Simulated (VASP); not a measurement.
# Bi2Te2Se: excitons from the Bethe-Salpeter equation

What does the electron-hole attraction do to the spectrum of Bi2Te2Se? The cell has space group R-3m, a computed entry that need not be the common form of this compound. The start is a computed cell from the Materials Project.

Main program and level: VASP 6.6.1; LDA; plane waves and PAW (Bi_d_GW, Te_GW, Se_GW), in the first sound run; inputs show where later runs differ.

**Measured values to reproduce.**

“Two Band Model Interpretation of the p to n Transition in Ternary Tetradymite Topological Insulators” (2015, arxiv:1506.05524) quotes from earlier work for Bi2Te2Se, tetradymite, rhombohedral (literature samples at x=1): band gap (direct optical gap from earlier optical studies) about 0.3 eV [Literature value from earlier optical studies, quoted as expected for x=1; sample details …].

## 1. Set-up

The structure is trigonal, space group R-3m (No. 166). The conventional cell has a = 4.322 Å, b = 4.322 Å, c = 31.757 Å, α = 90.00°, β = 90.00°, γ = 120.00°. Bi has 3 Te at 3.05 Å and 3 Se at 3.11 Å nearest. Nearest to Te lie 3 Bi at 3.05 Å. Se has 6 Bi at 3.11 Å nearest. Farther neighbours and most contacts between anions are not listed.

## 2. Ground state

Many-body steps start from the orbitals of a self-consistent run, here LDA. EDIFF is tight for accurate orbitals, and a narrow smearing avoids fractional occupations.

Contents of INCAR:

```
SYSTEM = Bi2Te2Se
PREC = Accurate
ENCUT = 300
EDIFF = 1E-08
NELM = 100
ISMEAR = 0
SIGMA = 0.01
LREAL = .FALSE.
ALGO = Normal
GGA = CA
NBANDS = 32
LORBIT = 11
LWAVE = .TRUE.
LCHARG = .FALSE.
KPAR = 8
```

Contents of POSCAR:

```
Bi2Te2Se
1.0
    2.1609687617      1.2476358963     10.5855712543
   -2.1609687617      1.2476358963     10.5855712543
    0.0000000000     -2.4952717926     10.5855712543
Bi Te Se
2 2 1
Direct
    0.6082787600      0.6082787600      0.6082787600
    0.3917212400      0.3917212400      0.3917212400
    0.2195951300      0.2195951300      0.2195951300
    0.7804048700      0.7804048700      0.7804048700
    0.0000000000      0.0000000000      0.0000000000
```

Contents of KPOINTS:

```
Automatic mesh
0
Gamma
4 4 4
0 0 0
```

PAW data sets: Bi_d_GW, Te_GW and Se_GW (LDA family, release 64).

Started as:

```
> mpirun -np 8 vasp_std
```

The program printed:

```text
[banner, memory and clock lines left out]
running    8 mpi-ranks, on    1 nodes
 distrk:  each k-point on    1 cores,    8 groups
 distr:  one band on    1 cores,    1 groups

 POSCAR found type information on POSCAR BiTeSe
 POSCAR found :  3 types and       5 ions
|                                                                             |
|           W    W    AA    RRRRR   N    N  II  N    N   GGGG   !!!           |
|           W    W   A  A   R    R  NN   N  II  NN   N  G    G  !!!           |
|           W    W  A    A  R    R  N N  N  II  N N  N  G       !!!           |
|           W WW W  AAAAAA  RRRRR   N  N N  II  N  N N  G  GGG   !            |
|           WW  WW  A    A  R   R   N   NN  II  N   NN  G    G                |
|           W    W  A    A  R    R  N    N  II  N    N   GGGG   !!!           |
|                                                                             |
|     For optimal performance we recommend to set                             |
|       NCORE = 2 up to number-of-cores-per-socket                            |
|     NCORE specifies how many cores store one orbital (NPAR=cpu/NCORE).      |
|     This setting can greatly improve the performance of VASP for DFT.       |
|     The default, NCORE=1 might be grossly inefficient on modern             |
|     multi-core architectures or massively parallel machines. Do your [...]  |
|     Unfortunately you need to use the default for GW and RPA                |
|     calculations (for HF NCORE is supported but not extensively tested      |
|     yet).                                                                   |
|                                                                             |

 LDA part: xc-table for (Slater(with rela. corr.)+CA(PZ))
 , standard interpolation
 POSCAR, INCAR and KPOINTS ok, starting setup
 FFT: planning ... GRIDC
 FFT: planning ... GRID_SOFT
 FFT: planning ... GRID
 WAVECAR not read
 entering main loop
       N       E                     dE             d eps       ncg     rms          rms(c)
DAV:   1     0.516155413079E+03    0.51616E+03   -0.22800E+04  1152   0.136E+03
DAV:   2     0.418174713363E+02   -0.47434E+03   -0.45915E+03   968   0.485E+02
DAV:   3    -0.201871311906E+02   -0.62005E+02   -0.60856E+02  1288   0.214E+02
DAV:   4    -0.225522042331E+02   -0.23651E+01   -0.23588E+01  1256   0.498E+01
DAV:   5    -0.226119608212E+02   -0.59757E-01   -0.59692E-01  1328   0.719E+00    0.679E+00
DAV:   6    -0.221223421914E+02    0.48962E+00   -0.78924E-01  1296   0.741E+00    0.432E+00
DAV:   7    -0.221151395683E+02    0.72026E-02   -0.28575E-01  1136   0.269E+00    0.169E+00
DAV:   8    -0.221101561211E+02    0.49834E-02   -0.39683E-02  1152   0.196E+00    0.155E-01
DAV:   9    -0.221100956857E+02    0.60435E-04   -0.46887E-03  1120   0.425E-01    0.601E-02
DAV:  10    -0.221100524478E+02    0.43238E-04   -0.83950E-04  1336   0.313E-01    0.273E-02
DAV:  11    -0.221100385441E+02    0.13904E-04   -0.15248E-04  1104   0.656E-02    0.110E-02
DAV:  12    -0.221100377755E+02    0.76860E-06   -0.35264E-05  1328   0.439E-02    0.337E-03
DAV:  13    -0.221100376615E+02    0.11399E-06   -0.20925E-06  1200   0.108E-02    0.908E-04
DAV:  14    -0.221100376575E+02    0.39990E-08   -0.20987E-07  1136   0.378E-03    0.389E-04
DAV:  15    -0.221100376625E+02   -0.49322E-08   -0.26465E-08   848   0.945E-04
   1 F= -.22110038E+02 E0= -.22110038E+02  d E =-.896556E-45
 writing wavefunctions
```

Wall time 78 s (8 MPI ranks of Intel Xeon Platinum 8488C (Sapphire Rapids), shared host); peak memory 3.7 GiB.

The logs omit lines about the potential files and the build; timing stands in the text.

OUTCAR, selected parts (step 2):

```text
ion  position               nearest neighbor table
   1  0.608  0.608  0.608-   3 3.05   3 3.05   3 3.05
   2  0.392  0.392  0.392-   4 3.05   4 3.05   4 3.05
   3  0.220  0.220  0.220-   1 3.05   1 3.05   1 3.05
   4  0.780  0.780  0.780-   2 3.05   2 3.05   2 3.05
   5  0.000  0.000  0.000-

  LATTYP: Found a trigonal (rhomboedric) cell.
 ALAT       =    10.8756930859
 COS(alpha) =     0.9210389187

 Subroutine GETGRP returns: Found 12 space group operations
 (whereof 12 operations were pure point group operations)

The static configuration has the point symmetry D_3d.

 Found     13 irreducible k-points:

   k-points           NKPTS =     13   k-points in BZ     NKDIM =     13   number of bands    NBANDS=     32

   dimension x,y,z NGX =    64 NGY =   64 NGZ =   64
   dimension x,y,z NGXF=   128 NGYF=  128 NGZF=  128

   ENCUT  =  300.0 eV  22.05 Ry    4.70 a.u.  15.36 15.36 15.36*2*pi/ulx,y,z

   NELECT =      52.0000    total number of electrons

 k-points in reciprocal lattice and weights: Automatic mesh
   0.00000000  0.00000000  0.00000000       0.016
   0.25000000 -0.00000000  0.00000000       0.094
   0.50000000 -0.00000000  0.00000000       0.047
   0.25000000  0.25000000  0.00000000       0.094
   0.50000000  0.25000000  0.00000000       0.188
  -0.25000000  0.25000000  0.00000000       0.094
   0.50000000  0.50000000  0.00000000       0.047
   0.25000000  0.25000000  0.25000000       0.031
   0.50000000  0.25000000  0.25000000       0.094
  -0.25000000  0.25000000  0.25000000       0.094
   0.50000000  0.50000000  0.25000000       0.094
  -0.25000000  0.50000000  0.25000000       0.094
   0.50000000  0.50000000  0.50000000       0.016

 average (electrostatic) potential at core
       1 -57.7102       2 -57.7102       3 -91.4181       4 -91.4181       5 -60.6047

 E-fermi :   3.5123

 k-point     1 :       0.0000    0.0000    0.0000
  band No.  band energies     occupation
    ...
     22       2.2347      2.00000
     23       2.2347      2.00000
     24       2.6493      2.00000
     25       2.6493      2.00000
     26       3.2529      2.00000
     27       3.6095      0.00000
     28       4.5969      0.00000
     29       4.5969      0.00000
     30       5.3852      0.00000
     31       5.7633      0.00000
    ...

 k-point     2 :       0.2500   -0.0000    0.0000
  band No.  band energies     occupation
    ...
     22       1.6254      2.00000
     23       1.7690      2.00000
     24       2.3461      2.00000
     25       2.5244      2.00000
     26       2.8779      2.00000
     27       4.3597      0.00000
     28       5.3102      0.00000
     29       5.4744      0.00000
     30       5.9452      0.00000
     31       6.2949      0.00000
    ...

 k-point     3 :       0.5000   -0.0000    0.0000
  band No.  band energies     occupation
    ...
     22       0.7531      2.00000
     23       1.0846      2.00000
     24       1.6440      2.00000
     25       2.4417      2.00000
     26       2.7233      2.00000
     27       4.2708      0.00000
     28       5.2090      0.00000
     29       6.0779      0.00000
     30       6.3119      0.00000
     31       7.0281      0.00000
    ...

  Total       -3.1257945     -3.1257945     -3.5977681      0.0000000      0.0000000      0.0000000
  in kB      -29.2461770    -29.2461770    -33.6621494      0.0000000      0.0000000      0.0000000
  external PRESSURE =     -30.7181678 kB  Pullay stress =       0.0000000 kB

  energy-cutoff  :      300.00
  volume of cell :      171.24
      direct lattice vectors                 reciprocal lattice vectors
     2.160968762  1.247635896 10.585571254     0.231377708  0.133585982  0.031489404
    -2.160968762  1.247635896 10.585571254    -0.231377708  0.133585982  0.031489404
     0.000000000 -2.495271793 10.585571254     0.000000000 -0.267171964  0.031489404

 POSITION                                       TOTAL-FORCE (eV/Angst)
 -----------------------------------------------------------------------------------
      0.00000      0.00000     19.31693         0.000000     -0.000000     -0.025173
      0.00000      0.00000     12.43978         0.000000      0.000000      0.025173
      0.00000      0.00000      6.97362         0.000000     -0.000000      0.157172
      0.00000      0.00000     24.78309         0.000000     -0.000000     -0.157172
      0.00000      0.00000      0.00000         0.000000     -0.000000     -0.000000
 -----------------------------------------------------------------------------------
    total drift:                                0.000000      0.000000     -0.000000

  FREE ENERGIE OF THE ION-ELECTRON SYSTEM (eV)
  ---------------------------------------------------
  free  energy   TOTEN  =       -22.1100376625 eV

  energy  without entropy=      -22.1100376625  energy(sigma->0) =      -22.11003766

 total charge
# of ion       s       p       d       f       tot
--------------------------------------------------
    1        3.615   1.096   9.987   0.018  14.716
    2        3.615   1.096   9.987   0.018  14.716
    3        1.632   2.471   0.040   0.000   4.143
    4        1.632   2.471   0.040   0.000   4.143
    5        1.473   2.256   0.020   0.000   3.749
--------------------------------------------------
tot         11.968   9.390  20.074   0.036  41.467

[... 3 further parts left out ...]
```

The gap is read on the k-mesh alone, so it is an upper bound where the band edges lie off the mesh, and a coarse mesh can show a gap where there is none.

This step gave:

```
free energy (TOTEN)            : -22.11 eV
Fermi energy                   : 3.512 eV
pressure                       : -3.072 GPa
gap on the k-mesh              : 0.3566 eV
least direct gap on the k-mesh : 0.3566 eV
```

The cell has a gap of 0.357 eV on this mesh and a pressure of -3.1 GPa, which holds the misfit of the given cell and coordinates with this functional, and any error of cutoff, mesh and data sets. Spin-orbit coupling is left out, which can shift or reorder these edges. Forces of up to 0.16 eV/Å remain in these settings.

## 3. Empty bands

The next step needs empty bands that the ground-state run didn't converge, so the Hamiltonian is diagonalised exactly for NBANDS bands, in a single step. LOPTICS writes the k-derivatives of the orbitals (WAVEDER), which give the long-wavelength limit of the screening.

Contents of INCAR:

```
SYSTEM = Bi2Te2Se
PREC = Accurate
ENCUT = 300
ISMEAR = 0
SIGMA = 0.01
LREAL = .FALSE.
GGA = CA
NBANDS = 392
ALGO = Exact
NELM = 1
LWAVE = .TRUE.
LCHARG = .FALSE.
LOPTICS = .TRUE.
NEDOS = 1000
CSHIFT = 0.1
```

POSCAR is that of step 2.

KPOINTS is that of step 2.

Started as:

```
> mpirun -np 8 vasp_std
```

The program printed:

```text
[banner, memory and clock lines left out]
running    8 mpi-ranks, on    1 nodes
 distrk:  each k-point on    8 cores,    1 groups
 distr:  one band on    1 cores,    8 groups

 POSCAR found type information on POSCAR BiTeSe
 POSCAR found :  3 types and       5 ions
 [... a notice as in an earlier step ...]

 LDA part: xc-table for (Slater(with rela. corr.)+CA(PZ))
 , standard interpolation
 found WAVECAR, reading the header
  number of bands has changed, file:    32 present:   392
  trying to continue reading WAVECAR, but it might fail
 POSCAR, INCAR and KPOINTS ok, starting setup
 FFT: planning ... GRIDC
 FFT: planning ... GRID_SOFT
 FFT: planning ... GRID
 reading WAVECAR
 random initialization beyond band           32
 the WAVECAR file was read successfully
 initial charge from wavefunction
 entering main loop
       N       E                     dE             d eps       ncg     rms          rms(c)
DIA:   1    -0.221100376635E+02   -0.22110E+02    0.00000E+00     0   0.000E+00
   1 F= -.22110038E+02 E0= -.22110038E+02  d E =-.451045E-65
 writing wavefunctions
 optical routines
 imaginary and real dielectric function
 recalculating local potential from charge density
 direction            1
 direction            2
 direction            3
```

The job ended after 2.1 min (8 MPI ranks; peak memory 2.8 GiB).

OUTCAR, selected parts (step 3):

```text
The static configuration has the point symmetry D_3d.

 Found     13 irreducible k-points:

   k-points           NKPTS =     13   k-points in BZ     NKDIM =     13   number of bands    NBANDS=    392

   NELECT =      52.0000    total number of electrons

 E-fermi :   3.3717

 k-point     3 :       0.5000   -0.0000    0.0000
  band No.  band energies     occupation
    ...
     22       0.7532      2.00000
     23       1.0846      2.00000
     24       1.6440      2.00000
     25       2.4417      2.00000
     26       2.7233      2.00000
     27       4.2708      0.00000
     28       5.2090      0.00000
     29       6.0779      0.00000
     30       6.3119      0.00000
     31       6.9980      0.00000
    ...

  Total       -3.1275503     -3.1275503     -3.5994101      0.0000000      0.0000000      0.0000000
  in kB      -29.2626050    -29.2626050    -33.6775126      0.0000000      0.0000000      0.0000000
  external PRESSURE =     -30.7342408 kB  Pullay stress =       0.0000000 kB

 POSITION                                       TOTAL-FORCE (eV/Angst)
 -----------------------------------------------------------------------------------
      0.00000      0.00000     19.31693         0.000000     -0.000000     -0.025262
      0.00000      0.00000     12.43978         0.000000     -0.000000      0.025262
      0.00000      0.00000      6.97362         0.000000      0.000000      0.157176
      0.00000      0.00000     24.78309         0.000000     -0.000000     -0.157176
      0.00000      0.00000      0.00000        -0.000000     -0.000000     -0.000000
 -----------------------------------------------------------------------------------
    total drift:                                0.000000      0.000000     -0.000000

  FREE ENERGIE OF THE ION-ELECTRON SYSTEM (eV)
  ---------------------------------------------------
  free  energy   TOTEN  =       -22.1100376635 eV

  energy  without entropy=      -22.1100376635  energy(sigma->0) =      -22.11003766

 plasma frequency squared (from intraband transitions) (eV^2)
  --------------------------------------------------------------------------------------
       0.000       0.000       0.000
       0.000       0.000       0.000
      -0.000       0.000       0.000

[... 12 parts as in an earlier step ...]

[... 1 further part left out ...]
```

WAVECAR now holds 392 bands for 52 electrons. Its independent-particle dielectric tensor has xx, yy, zz = 33.8, 33.8, 36.6 on this mesh. It isn't tested for convergence in mesh or bands and lacks local fields, and at a small direct gap a coarse mesh makes it too large, which overscreens the GW step.

[end of part 1 of 3]

[Lines on the potential files, build, host, timing and source positions are cut from VASP's logs without a mark.]

[Logs are printed without paths, hosts, clocks, repeated set-up lines and the standing remarks that a program may print on its own settings, such as how far it seeks lower states.]

[Hosts, paths, dates, database ids (printed as entryN), source tags and the programs' standing remarks are cut or masked in the printed files.]

[Pressures printed for these runs are not shown converged in the cutoff: they can be off by several GPa and have the wrong sign.]

[In band tables of VASP the shares of atoms and orbitals are scaled to a sum of 1 inside the atoms' spheres.]
